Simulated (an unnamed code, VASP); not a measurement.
# MoPd2 (Pd-Mo-Pd stack, (111) layers): VASP beside the unnamed code

Wanted: the spread between two codes on one cell, functional and k mesh. The cell is taken from a series of runs on this material, whose earlier steps may have relaxed, scaled, displaced or heated it; both programs get it as it stands.

Program: the unnamed code. Level of theory: plane waves, with VASP 6.6.1 beside it; PBEsol. Results are calculated unless marked as measured.

## 1. The structure

The cell holds 3 atoms: 2 Pd and 1 Mo. Cell: a = 2.739 Å, b = 2.739 Å, c = 32.965 Å, α = 90.0°, β = 90.0°, γ = 120.0°. It derives from MoPd2. Vacuum lies along c.

As a file:

```
Pd Mo
1.0
     2.73906    0.00000    0.00000
    -1.36953    2.37210    0.00000
     0.00000    0.00000   32.96544
Pd Mo
2 1
Cartesian
  0.0000 0.0000 5.6097
  1.3695 0.7907 9.9731
  0.0000 1.5814 7.7914
```

## 2. VASP: zone-centre phonons, PBEsol

Second derivatives magnify differences that forces hide, and they need a tight electronic threshold.

Lines of VASP's logs that name or quote its potential files are left out.

Input file INCAR:

```
SYSTEM = MoPd2
PREC = Accurate
ENCUT = 500
EDIFF = 1E-08
NELM = 120
ISMEAR = -1
SIGMA = 0.1
LREAL = .FALSE.
ALGO = Normal
GGA = PS
NBANDS = 23
LASPH = .TRUE.
LORBIT = 11
LWAVE = .FALSE.
LCHARG = .FALSE.
ISIF = 2
LDIPOL = .TRUE.
IDIPOL = 3
DIPOL = 0.5 0.5 0.236
LVHAR = .TRUE.
IBRION = 8
GGA_COMPAT = .FALSE.
NELMDL = -8
KPAR = 2
```

Input file POSCAR:

```
MoPd2
1.0
    2.7390622232      0.0000028175      0.0000000000
   -1.3695335517      2.3720960591      0.0000000000
    0.0000000000      0.0000000000     32.9654392631
Pd Mo
2 1
Direct
    0.0000000000      0.0000000000      0.1701680037
    0.6666666667      0.3333333333      0.3025306877
    0.3333333333      0.6666666667      0.2363493457
```

Input file KPOINTS:

```
Automatic mesh
0
Gamma
18 18 1
0 0 0
```

PAW data sets: Pd and Mo_sv (PBE family, release 64).

Launch:

```
> mpirun -np 2 vasp_std
```

Numbers of over 12 decimals in the logs are rounded to 6 here.

The log of the run:

```text
[banner, memory and clock lines left out]
running    2 mpi-ranks, on    1 nodes
 distrk:  each k-point on    1 cores,    2 groups
 distr:  one band on    1 cores,    1 groups

 POSCAR found type information on POSCAR PdMo
 POSCAR found :  2 types and       3 ions
|                                                                             |
|               ----> ADVICE to this user running VASP <----                  |
|                                                                             |
|     You enforced a specific xc type in the INCAR file but a different       |
|     [... a line on the potential file left out ...]
|     I HOPE YOU KNOW WHAT YOU ARE DOING!                                     |
|                                                                             |

 LDA part: xc-table for (Slater+PW92), standard interpolation
 POSCAR, INCAR and KPOINTS ok, starting setup
 FFT: planning ... GRIDC
 FFT: planning ... GRID_SOFT
 FFT: planning ... GRID
 WAVECAR not read
 entering main loop
       N       E                     dE             d eps       ncg     rms          rms(c)
DAV:   1     0.220979269416E+03    0.22098E+03   -0.16733E+04  2158   0.115E+03
DAV:   2    -0.156816582189E+02   -0.23666E+03   -0.22716E+03  2062   0.282E+02
DAV:   3    -0.244591634937E+02   -0.87775E+01   -0.83715E+01  2108   0.524E+01
DAV:   4    -0.246205914895E+02   -0.16143E+00   -0.15934E+00  2057   0.714E+00
DAV:   5    -0.246241805537E+02   -0.35891E-02   -0.35879E-02  2130   0.998E-01
DAV:   6    -0.246243220458E+02   -0.14149E-03   -0.14149E-03  2273   0.188E-01
DAV:   7    -0.246243266962E+02   -0.46503E-05   -0.46502E-05  2249   0.293E-02
DAV:   8    -0.246243269405E+02   -0.24436E-06   -0.24444E-06  2200   0.558E-03    0.196E+01
DAV:   9    -0.238063637222E+02    0.81796E+00   -0.62424E+00  1982   0.225E+01    0.975E+00
DAV:  10    -0.268558468396E+02   -0.30495E+01   -0.16721E+01  1884   0.326E+01    0.151E+01
DAV:  11    -0.228980616810E+02    0.39578E+01   -0.11893E+01  1983   0.289E+01    0.302E+00
DAV:  12    -0.227959229052E+02    0.10214E+00   -0.50506E-01  1968   0.564E+00    0.123E+00
DAV:  13    -0.227721347937E+02    0.23788E-01   -0.80414E-02  2045   0.197E+00    0.121E+00
DAV:  14    -0.227707208106E+02    0.14140E-02   -0.66288E-03  2125   0.655E-01    0.629E-01
[...]
DAV:  25    -0.227716365123E+02   -0.33492E-05   -0.80605E-08  1562   0.125E-03    0.372E-04
DAV:  26    -0.227716378687E+02   -0.13565E-05   -0.33012E-08  1499   0.377E-04    0.104E-04
DAV:  27    -0.227716383813E+02   -0.51252E-06   -0.58493E-09  1423   0.211E-04    0.116E-04
DAV:  28    -0.227716386862E+02   -0.30491E-06   -0.44587E-09  1387   0.410E-04    0.156E-04
DAV:  29    -0.227716388354E+02   -0.14927E-06   -0.37132E-11  1334   0.198E-04    0.370E-05
DAV:  30    -0.227716388806E+02   -0.45207E-07    0.74255E-10  1397   0.902E-05    0.442E-05
DAV:  31    -0.227716389094E+02   -0.28719E-07    0.79438E-10  1201   0.351E-05    0.201E-05
DAV:  32    -0.227716389156E+02   -0.62719E-08    0.89736E-10  1327   0.251E-05
   1 F= -.22771639E+02 E0= -.22717683E+02  d E =-.107912E+00
 Linear response reoptimize wavefunctions to high precision
DAV:   1    -0.227716389181E+02   -0.24465E-08    0.91322E-10  1194   0.200E-05
DAV:   2    -0.227716389181E+02    0.21828E-10    0.93551E-10  1432   0.550E-06
 Linear response DOF=           4
 Linear response progress:
  Degree of freedom:   1/  4
       N       E                     dE             d eps       ncg     rms          rms(c)
RMM:   1    -0.241182730707E+00   -0.24118E+00   -0.24131E-01 12949   0.291E+00
RMM:   2    -0.240305245302E+00    0.87749E-03   -0.15450E-02 11042   0.647E-01    0.973E-02
RMM:   3    -0.239981923342E+00    0.32332E-03   -0.24214E-04 10869   0.925E-02    0.543E-02
RMM:   4    -0.239666648423E+00    0.31527E-03   -0.51467E-04 11588   0.108E-01    0.163E-02
RMM:   5    -0.239654498170E+00    0.12150E-04   -0.57115E-06 11507   0.170E-02    0.137E-02
RMM:   6    -0.239625602153E+00    0.28896E-04   -0.29363E-06 11665   0.876E-03    0.177E-02
RMM:   7    -0.239494605123E+00    0.13100E-03   -0.16551E-05 15042   0.191E-02    0.604E-03
RMM:   8    -0.239504670344E+00   -0.10065E-04   -0.14359E-06 11316   0.688E-03    0.246E-03
RMM:   9    -0.239506973539E+00   -0.23032E-05   -0.17258E-07 11823   0.229E-03    0.120E-03
RMM:  10    -0.239505895130E+00    0.10784E-05   -0.41899E-07 12358   0.164E-03    0.256E-04
RMM:  11    -0.239505622045E+00    0.27309E-06   -0.74505E-07 13131   0.509E-04    0.878E-05
RMM:  12    -0.239505258553E+00    0.36349E-06    0.98526E-08 12921   0.164E-04    0.447E-05
RMM:  13    -0.239504729381E+00    0.52917E-06    0.82200E-08 12718   0.648E-05    0.199E-05
RMM:  14    -0.239504577977E+00    0.15140E-06   -0.19546E-08 12529   0.250E-05    0.119E-05
RMM:  15    -0.239504589931E+00   -0.11954E-07    0.28975E-09 12388   0.145E-05    0.316E-06
RMM:  16    -0.239504598557E+00   -0.86260E-08    0.56313E-09 12427   0.615E-06    0.154E-06
 first order change of Fermi-energy   0.26195E-03
 force on displaced ion       1 direction 1 :  -1.541   0.000  -0.000
 Linear response progress:
  Degree of freedom:   2/  4
       N       E                     dE             d eps       ncg     rms          rms(c)
RMM:   1    -0.119822510085E+01   -0.11982E+01   -0.53000E+00  4517   0.711E+00
RMM:   2    -0.414603823795E+00    0.78362E+00   -0.17049E-01  2660   0.223E+00    0.212E+00
RMM:   3    -0.272041025591E+01   -0.23058E+01   -0.11643E+00  3584   0.491E+00    0.119E+01
RMM:   4    -0.321236172363E+00    0.23992E+01   -0.70784E-01  3165   0.407E+00    0.884E-01
RMM:   5    -0.295281445430E+00    0.25955E-01   -0.27210E-02  2543   0.839E-01    0.241E-01
RMM:   6    -0.294345639039E+00    0.93581E-03   -0.36576E-03  2595   0.317E-01    0.137E-01
RMM:   7    -0.294489120476E+00   -0.14348E-03   -0.31296E-04  2618   0.945E-02    0.746E-02
RMM:   8    -0.295010547973E+00   -0.52143E-03   -0.13858E-04  2674   0.647E-02    0.155E-02
RMM:   9    -0.295100232506E+00   -0.89685E-04   -0.13213E-05  2713   0.152E-02    0.789E-03
RMM:  10    -0.295187795816E+00   -0.87563E-04   -0.54961E-06  2713   0.969E-03    0.679E-03
RMM:  11    -0.295259863057E+00   -0.72067E-04   -0.25238E-06  2737   0.598E-03    0.435E-03
RMM:  12    -0.295341067118E+00   -0.81204E-04   -0.18062E-06  2834   0.498E-03    0.174E-03
RMM:  13    -0.295373348565E+00   -0.32281E-04   -0.21507E-06  2981   0.309E-03    0.155E-03
RMM:  14    -0.295390232884E+00   -0.16884E-04    0.72197E-08  2856   0.196E-03    0.547E-04
[...]
RMM:  18    -0.295398393311E+00    0.20009E-05   -0.25803E-07  2911   0.241E-04    0.874E-05
RMM:  19    -0.295397654281E+00    0.73903E-06   -0.52080E-09  2879   0.104E-04    0.627E-05
RMM:  20    -0.295396547547E+00    0.11067E-05   -0.12878E-07  2883   0.751E-05    0.289E-05
RMM:  21    -0.295396066463E+00    0.48108E-06   -0.15185E-08  2921   0.385E-05    0.842E-06
RMM:  22    -0.295395936151E+00    0.13031E-06   -0.42285E-08  2822   0.148E-05    0.228E-06
RMM:  23    -0.295395915042E+00    0.21109E-07    0.66414E-09  2649   0.987E-06    0.721E-07
RMM:  24    -0.295395925912E+00   -0.10870E-07   -0.29630E-09  2232   0.491E-06    0.816E-07
RMM:  25    -0.295395930222E+00   -0.43095E-08    0.26329E-10  1801   0.370E-06    0.837E-07
 first order change of Fermi-energy   0.65660E+00
 force on displaced ion       1 direction 3 :   0.000  -0.000   9.573
 Linear response progress:
  Degree of freedom:   3/  4
       N       E                     dE             d eps       ncg     rms          rms(c)
RMM:   1    -0.715318878013E+00   -0.71532E+00    0.38019E+00  4514   0.187E+01
RMM:   2    -0.523420816016E+00    0.19190E+00   -0.26914E-01  6477   0.324E+00    0.162E-01
RMM:   3    -0.521616793041E+00    0.18040E-02   -0.83059E-03  8492   0.521E-01    0.720E-02
RMM:   4    -0.520146009483E+00    0.14708E-02   -0.90866E-04  9542   0.182E-01    0.315E-02
RMM:   5    -0.519682827868E+00    0.46318E-03   -0.14768E-04  9884   0.606E-02    0.598E-03
RMM:   6    -0.519779693333E+00   -0.96865E-04   -0.30387E-05  8656   0.220E-02    0.559E-03
RMM:   7    -0.519797724292E+00   -0.18031E-04   -0.17380E-05  8843   0.969E-03    0.217E-03
RMM:   8    -0.519831178618E+00   -0.33454E-04   -0.70745E-06  8908   0.490E-03    0.124E-03
RMM:   9    -0.519862185814E+00   -0.31007E-04   -0.45778E-06  8539   0.292E-03    0.140E-04
RMM:  10    -0.519860945124E+00    0.12407E-05   -0.16353E-06  9813   0.122E-03    0.508E-05
RMM:  11    -0.519859974125E+00    0.97100E-06   -0.57540E-07  9578   0.615E-04    0.301E-05
RMM:  12    -0.519860080432E+00   -0.10631E-06   -0.50912E-07 10244   0.328E-04    0.201E-05
RMM:  13    -0.519860540623E+00   -0.46019E-06   -0.31126E-07  9834   0.208E-04    0.589E-06
RMM:  14    -0.519860640624E+00   -0.10000E-06   -0.20075E-07 10666   0.116E-04    0.329E-06
RMM:  15    -0.519860681680E+00   -0.41056E-07   -0.11127E-07 10339   0.678E-05    0.126E-06
RMM:  16    -0.519860680281E+00    0.13991E-08   -0.46569E-08  9461   0.414E-05    0.111E-06
 first order change of Fermi-energy   0.84593E-03
 force on displaced ion       3 direction 1 :  -2.824  -0.000   0.000
 Linear response progress:
  Degree of freedom:   4/  4
       N       E                     dE             d eps       ncg     rms          rms(c)
RMM:   1    -0.182844264282E+01   -0.18284E+01    0.58097E-01  3078   0.205E+01
RMM:   2    -0.108798522085E+01    0.74046E+00   -0.46713E-01  2786   0.439E+00    0.315E+00
RMM:   3    -0.654591464526E+01   -0.54579E+01   -0.29189E+00  3572   0.774E+00    0.183E+01
RMM:   4    -0.882198868944E+00    0.56637E+01   -0.14994E+00  3915   0.617E+00    0.174E+00
RMM:   5    -0.811098723668E+00    0.71100E-01   -0.10953E-01  3687   0.167E+00    0.269E-01
RMM:   6    -0.809314656843E+00    0.17841E-02   -0.13835E-02  4035   0.533E-01    0.135E-01
RMM:   7    -0.808902073889E+00    0.41258E-03   -0.10124E-03  3646   0.212E-01    0.104E-01
RMM:   8    -0.808819639554E+00    0.82434E-04   -0.60513E-04  3385   0.112E-01    0.794E-02
RMM:   9    -0.808765717826E+00    0.53922E-04   -0.18181E-04  3390   0.592E-02    0.327E-02
RMM:  10    -0.808988589728E+00   -0.22287E-03   -0.47196E-06  3809   0.327E-02    0.126E-02
RMM:  11    -0.809186944706E+00   -0.19835E-03    0.52594E-07  3815   0.182E-02    0.492E-03
RMM:  12    -0.809302767540E+00   -0.11582E-03    0.13991E-05  3025   0.136E-02    0.331E-03
RMM:  13    -0.809370730325E+00   -0.67963E-04    0.24824E-06  3263   0.615E-03    0.394E-03
RMM:  14    -0.809473080555E+00   -0.10235E-03   -0.12178E-05  3518   0.598E-03    0.102E-03
[...]
RMM:  19    -0.809482729748E+00    0.46368E-05   -0.20659E-07  3245   0.433E-04    0.148E-04
RMM:  20    -0.809479816694E+00    0.29131E-05   -0.13068E-07  3467   0.249E-04    0.121E-04
RMM:  21    -0.809476962181E+00    0.28545E-05    0.71209E-08  3103   0.139E-04    0.276E-05
RMM:  22    -0.809475903456E+00    0.10587E-05   -0.44396E-08  3377   0.577E-05    0.136E-05
RMM:  23    -0.809475571188E+00    0.33227E-06    0.38898E-08  3282   0.297E-05    0.732E-06
RMM:  24    -0.809475393816E+00    0.17737E-06    0.28190E-09  3225   0.194E-05    0.115E-06
RMM:  25    -0.809475378648E+00    0.15168E-07    0.73302E-09  3287   0.102E-05    0.817E-07
RMM:  26    -0.809475385323E+00   -0.66749E-08    0.76858E-09  3073   0.732E-06    0.109E-06
 first order change of Fermi-energy   0.28370E+00
 force on displaced ion       3 direction 3 :  -0.000   0.000 -61.454
 Linear response finished
```

OUTCAR, selected parts (step 2):

```text
ion  position               nearest neighbor table
   1  0.000  0.000  0.170-   3 2.69   3 2.69   3 2.69
   2  0.667  0.333  0.303-   3 2.69   3 2.69   3 2.69
   3  0.333  0.667  0.236-   2 2.69   2 2.69   1 2.69   1 2.69   1 2.69   2 2.69

  LATTYP: Found a hexagonal cell.
 ALAT       =     2.7390622232
 C/A-ratio  =    12.0353013465

 Subroutine GETGRP returns: Found 12 space group operations
 (whereof  6 operations were pure point group operations)

The static configuration has the point symmetry C_3v.
 The point group associated with its full space group is D_3d.

 Found     37 irreducible k-points:

   k-points           NKPTS =     37   k-points in BZ     NKDIM =     37   number of bands    NBANDS=     23

   dimension x,y,z NGX =    20 NGY =   20 NGZ =  240
   dimension x,y,z NGXF=    40 NGYF=   40 NGZF=  480

   ENCUT  =  500.0 eV  36.75 Ry    6.06 a.u.   4.99  4.99 60.10*2*pi/ulx,y,z

   NELECT =      34.0000    total number of electrons

 k-points in reciprocal lattice and weights: Automatic mesh
   0.00000000  0.00000000  0.00000000       0.003
   0.05555556  0.00000000  0.00000000       0.019
   0.11111111  0.00000000  0.00000000       0.019
   0.16666667  0.00000000  0.00000000       0.019
   0.22222222  0.00000000  0.00000000       0.019
   0.27777778  0.00000000  0.00000000       0.019
   0.33333333  0.00000000  0.00000000       0.019
   0.38888889  0.00000000  0.00000000       0.019
   0.44444444  0.00000000  0.00000000       0.019
[...]
0.33333333  0.27777778  0.00000000       0.037
   0.33333333  0.33333333  0.00000000       0.006

 dipolmoment           0.000000      0.000000      0.000001 electrons x Angstroem

 average (electrostatic) potential at core
       1 -81.6184       2 -81.6183       3 -82.7245

  Total       -0.0172521     -0.0172521      0.1169522      0.0000000     -0.0000000     -0.0000000
  in kB       -0.1290500     -0.1290500      0.8748339      0.0000000     -0.0000000     -0.0000000
  external PRESSURE =       0.2055780 kB  Pullay stress =       0.0000000 kB

  energy-cutoff  :      500.00
  volume of cell :      214.19
      direct lattice vectors                 reciprocal lattice vectors
     2.739062223  0.000002818  0.000000000     0.365088240  0.210784294  0.000000000
    -1.369533552  2.372096059  0.000000000    -0.000000434  0.421567838  0.000000000
     0.000000000  0.000000000 32.965439263     0.000000000  0.000000000  0.030334800

 POSITION                                       TOTAL-FORCE (eV/Angst)
 -----------------------------------------------------------------------------------
      0.00000      0.00000      5.60966         0.000000     -0.000000     -0.029457
      1.36953      0.79070      9.97306        -0.000000      0.000000      0.029457
     -0.00000      1.58140      7.79136         0.000000     -0.000000      0.000000
 -----------------------------------------------------------------------------------
    total drift:                                0.000000     -0.000000      0.000138

 Eigenvectors and eigenvalues of the dynamical matrix
 ----------------------------------------------------

   1 f  =   12.516341 THz    78.642489 2PiTHz  417.500193 cm-1    51.763403 meV
             X         Y         Z           dx          dy          dz
      0.000000  0.000000  5.609663     0.000000   -0.000000   -0.015663
      1.369530  0.790701  9.973057     0.000000   -0.000000   -0.015663
     -0.000002  1.581398  7.791360    -0.000000    0.000000    0.999755

   2 f  =    4.475923 THz    28.123054 2PiTHz  149.300721 cm-1    18.510922 meV
             X         Y         Z           dx          dy          dz
      0.000000  0.000000  5.609663     0.000000   -0.000000   -0.707107
      1.369530  0.790701  9.973057     0.000000   -0.000000    0.707107
     -0.000002  1.581398  7.791360    -0.000000    0.000000   -0.000000

   3 f  =    3.230528 THz    20.298004 2PiTHz  107.758805 cm-1    13.360383 meV
             X         Y         Z           dx          dy          dz
      0.000000  0.000000  5.609663     0.254176   -0.301168    0.000000
      1.369530  0.790701  9.973057     0.254176   -0.301168   -0.000000
     -0.000002  1.581398  7.791360    -0.535512    0.634518   -0.000000

   4 f  =    3.230528 THz    20.298004 2PiTHz  107.758805 cm-1    13.360383 meV
             X         Y         Z           dx          dy          dz
      0.000000  0.000000  5.609663    -0.301168   -0.254176   -0.000000
      1.369530  0.790701  9.973057    -0.301168   -0.254176    0.000000
     -0.000002  1.581398  7.791360     0.634518    0.535512   -0.000000

   5 f  =    1.958764 THz    12.307280 2PiTHz   65.337351 cm-1     8.100795 meV
             X         Y         Z           dx          dy          dz
      0.000000  0.000000  5.609663     0.456052   -0.540385    0.000000
      1.369530  0.790701  9.973057    -0.456052    0.540385   -0.000000
     -0.000002  1.581398  7.791360     0.000000   -0.000000    0.000000

   6 f  =    1.958764 THz    12.307280 2PiTHz   65.337351 cm-1     8.100795 meV
             X         Y         Z           dx          dy          dz
      0.000000  0.000000  5.609663    -0.540385   -0.456052    0.000000
      1.369530  0.790701  9.973057     0.540385    0.456052   -0.000000
     -0.000002  1.581398  7.791360    -0.000000   -0.000000   -0.000000

   7 f/i=    0.000322 THz     0.002025 2PiTHz    0.010749 cm-1     0.001333 meV
             X         Y         Z           dx          dy          dz
      0.000000  0.000000  5.609663    -0.587056    0.007595    0.000000
      1.369530  0.790701  9.973057    -0.587056    0.007595   -0.000000
     -0.000002  1.581398  7.791360    -0.557281    0.007210   -0.000000

   8 f/i=    0.000322 THz     0.002025 2PiTHz    0.010749 cm-1     0.001333 meV
             X         Y         Z           dx          dy          dz
      0.000000  0.000000  5.609663     0.007595    0.587056   -0.000000
      1.369530  0.790701  9.973057     0.007595    0.587056   -0.000000
     -0.000002  1.581398  7.791360     0.007210    0.557281   -0.000000

   9 f/i=    8.006902 THz    50.308849 2PiTHz  267.081500 cm-1    33.113871 meV
             X         Y         Z           dx          dy          dz
      0.000000  0.000000  5.609663    -0.000000    0.000000    0.706933
      1.369530  0.790701  9.973057    -0.000000    0.000000    0.706933
     -0.000002  1.581398  7.791360    -0.000000    0.000000    0.022150

 ELASTIC MODULI CONTR FROM IONIC RELAXATION (kBar)
 Direction    XX          YY          ZZ          XY          YZ          ZX
 --------------------------------------------------------------------------------
 XX         -54.6728     29.7433    -65.9351      0.0000     57.6324     -0.0002
 YY          29.7433    -54.6728    -65.9351      0.0000    -57.6324      0.0002
 ZZ         -65.9351    -65.9351   -348.7793      0.0000     -0.0000      0.0000
 XY           0.0000      0.0000      0.0000    -42.2081      0.0002     58.6845
 YZ          57.6324    -57.6324     -0.0000      0.0002    -78.6933      0.0000
 ZX          -0.0002      0.0002      0.0000     58.6845      0.0000    -81.5927
 --------------------------------------------------------------------------------

 vacuum level on the upper side and lower side of the slab         3.263         3.263
```

Energies printed during the response cycles are not total energies of the cell. The PAW data sets were made with PBE, which is usual practice but a small mismatch for other functionals.

## Rerun: the dipole correction in a response run

The input of VASP's phonon run in step 2 combines linear response (IBRION = 8) with the dipole correction (LDIPOL). VASP doesn't warn of that, but in this version the combination can spoil the modes that move atoms along the normal. The modes show it: a free slab can be moved in any direction at no cost, so three of them must be zero, yet only two lie within 10 cm⁻¹ of zero.

The rerun leaves the dipole correction out. Changes to INCAR:

```diff
-LDIPOL = .TRUE.
-IDIPOL = 3
-DIPOL = 0.5 0.5 0.236
-LVHAR = .TRUE.
-KPAR = 2
+KPAR = 8
```

KPAR shares the k points among the ranks. The runs of the test:

| run | LDIPOL |
| --- | --- |
| first run | on |
| rerun | off |
| finite displacements | on |

The modes in cm⁻¹, with imaginary ones negative and each column sorted, so that a row need not be the same vibration throughout:

| no. | first run | rerun | finite displacements |
| --- | --- | --- | --- |
| 1 | -267.1 | -0.1 | -0.1 |
| 2 | 0.0 | 0.0 | 0.0 |
| 3 | 0.0 | 0.0 | 0.0 |
| 4 | 65.3 | 65.3 | 65.8 |
| 5 | 65.3 | 65.3 | 65.8 |
| 6 | 107.8 | 107.7 | 108.0 |
| 7 | 107.8 | 107.7 | 108.0 |
| 8 | 149.3 | 149.7 | 149.8 |
| 9 | 417.5 | 232.9 | 231.6 |

Finite displacements (IBRION = 6) are an independent check, and do work with the dipole correction. Row by row, the rerun and that check differ by at most 1.4 cm⁻¹. Differences are taken before rounding. The first run was on 2 MPI ranks of Intel Xeon Platinum 8175M at 2.50GHz (Skylake/Cascade Lake), shared host. The new runs used another build of VASP 6.6.1, on 8 MPI ranks of AMD EPYC (Zen 3) in a virtual machine, shared host.

Row by row, the first run and the rerun differ most at no. 1 (-267.1 against -0.1 cm⁻¹) and no. 9 (417.5 against 232.9 cm⁻¹). The new values replace the first ones. The other numbers above are still those of the first settings.

(Continued in part 2 of 2.)

[Lines on the potential files, build, host, timing and source positions are cut from VASP's logs without a mark.]

[Logs are printed without paths, hosts, clocks, repeated set-up lines and the standing remarks that a program may print on its own settings, such as how far it seeks lower states.]

[Hosts, paths, dates, database ids (printed as entryN), source tags and the programs' standing remarks are cut or masked in the printed files.]

[VASP runs that did not converge can be left out without a line of their own.]
